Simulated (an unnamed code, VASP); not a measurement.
# Two plane-wave programs on B5P

The input INCAR:

```
SYSTEM = B5P
PREC = Accurate ; ENCUT = 500
EDIFF = 1E-7 ; ISMEAR = 0
SIGMA = 0.2 ; LREAL = .FALSE.
LASPH = .TRUE. ; NELM = 120
ALGO = Normal ; ISIF = 3
LWAVE = .FALSE. ; LCHARG = .FALSE.
GGA = PE ; IBRION = 2
NSW = 36 ; EDIFFG = -0.08
GGA_COMPAT = .FALSE. ; NELMIN = 4
```

KPOINTS

```
regular mesh
0
G
  4 4 4
  0 0 0
```

Contents of POSCAR:

```
B5P
1.0
    4.4774672400      0.0000000000      0.0000000000
   -2.2387336200      3.8776003800      0.0000000000
    0.0000000000      0.0000000000      3.6762654800
B P
5 1
Direct
    0.5000000000      0.0000000000      0.5000000000
    0.5000000000      0.5000000000      0.5000000000
    0.0000000000      0.5000000000      0.5000000000
    0.3333333300      0.6666666700      0.0000000000
    0.6666666700      0.3333333300      0.0000000000
    0.0000000000      0.0000000000      0.0000000000
```

Input for the unnamed code:

```yaml
crystal:
  lattice:
    - [4.47746724, 0.0, 0.0]
    - [-2.23873362, 3.87760038, 0.0]
    - [0.0, 0.0, 3.67626548]
  atoms:
    - { symbol: B, position: [0.5, 0.0, 0.5] }
    - { symbol: B, position: [0.5, 0.5, 0.5] }
    - { symbol: B, position: [0.0, 0.5, 0.5] }
    - { symbol: B, position: [0.33333333, 0.66666667, 0.0] }
    - { symbol: B, position: [0.66666667, 0.33333333, 0.0] }
    - { symbol: P, position: [0.0, 0.0, 0.0] }
basis:
  ecutwfc: 420
kpoints:
  mp_grid: { grid: [4, 4, 4] }
hamiltonian:
  xc: pbe
scf:
  occupations: { method: gaussian, width: 0.2 }
  lower_state_search: "off"
output:
  forces: true
  stress: true
  eigenvalues: true
relax:
  adjacent_minimum: "off"
  f_tol: 0.08
  max_steps: 16
  cell: { stress_tol: 0.8 }
```

Change from the starting cell: species swapped into the LuNi5 type (P6/mmm, No. 191).

Alike in both runs: task relaxation of cell and atoms; functional PBE; k mesh 4 × 4 × 4; occupations gaussian, width 0.2 eV; no spin polarisation.

|  | VASP | unnamed code |
| --- | --- | --- |
| version | VASP 6.6.1 | unnamed code |
| potentials or method | VASP PAW PBE potentials, release 64 (B, P), cutoff 500 eV | scalar-relativistic, plane waves, PAW |
| valence electrons in the cell | 20 | 20 |

```tsv
	VASP	unnamed code	unnamed code less VASP
gap on the k mesh at the Fermi level, each at its own relaxed structure (eV)	none	none	-
relaxed volume (Å³/atom)	7.69	7.70	+0.011
relaxed cell length with the largest relative difference (Å)	4.332	4.335	+0.0031
```

A gap of «none» marks a metal or a gap that the smearing closes.

The k mesh is coarse, so the values compare programs but aren't converged. Noted on VASP's run: the volume moved by over 15 %; too few bands were computed for a metal, which may touch its energy and stress.

Run times:

- unnamed code: 16 s of wall time on 1 thread of an Intel Xeon at 2.5 GHz (Skylake/Cascade Lake), started by `dft run input.yaml --threads 1 --pin off --max-ram 2560MiB --backend cpu --events-out ev --progress --plain --runs-dir out`.

Each time is that of a single run on a host shared with other jobs, which can slow it. The unnamed code's time covers its whole relaxation, of 9 steps. The unnamed code was a development build.

A closer look at the VASP input:

There is a warning in the output of the VASP run above:

```
Your highest band is occupied at some k-points! Unless you are
performing a calculation for an insulator or semiconductor, without
unoccupied bands, you have included TOO FEW BANDS!! Please increase
the parameter NBANDS in file INCAR to ensure that the highest band
is unoccupied at all k-points. It is always recommended to include
a few unoccupied bands to accelerate the convergence of
molecular-dynamics runs (even for insulators or semiconductors),
since the presence of unoccupied bands improves wavefunction
prediction and helps to suppress 'band-crossings'.
```

With 14 bands the highest one wasn't always empty. A run without an empty band can't tell whether further states should be occupied, and if they should, its results are off.

So the calculation was run again with this line in the INCAR, and nothing else changed:

```
NBANDS = 20
```

The warning no longer appears.

|  | first run | second run |
| --- | --- | --- |
| relaxed volume per atom (Å³) | 7.69 | 7.69 |
| relaxed length of the first cell vector (Å) | 4.332 | 4.332 |

Here the values hardly move, which could only be known by checking.

Both runs used VASP 6.6.1, the later one in a build with local bug fixes.
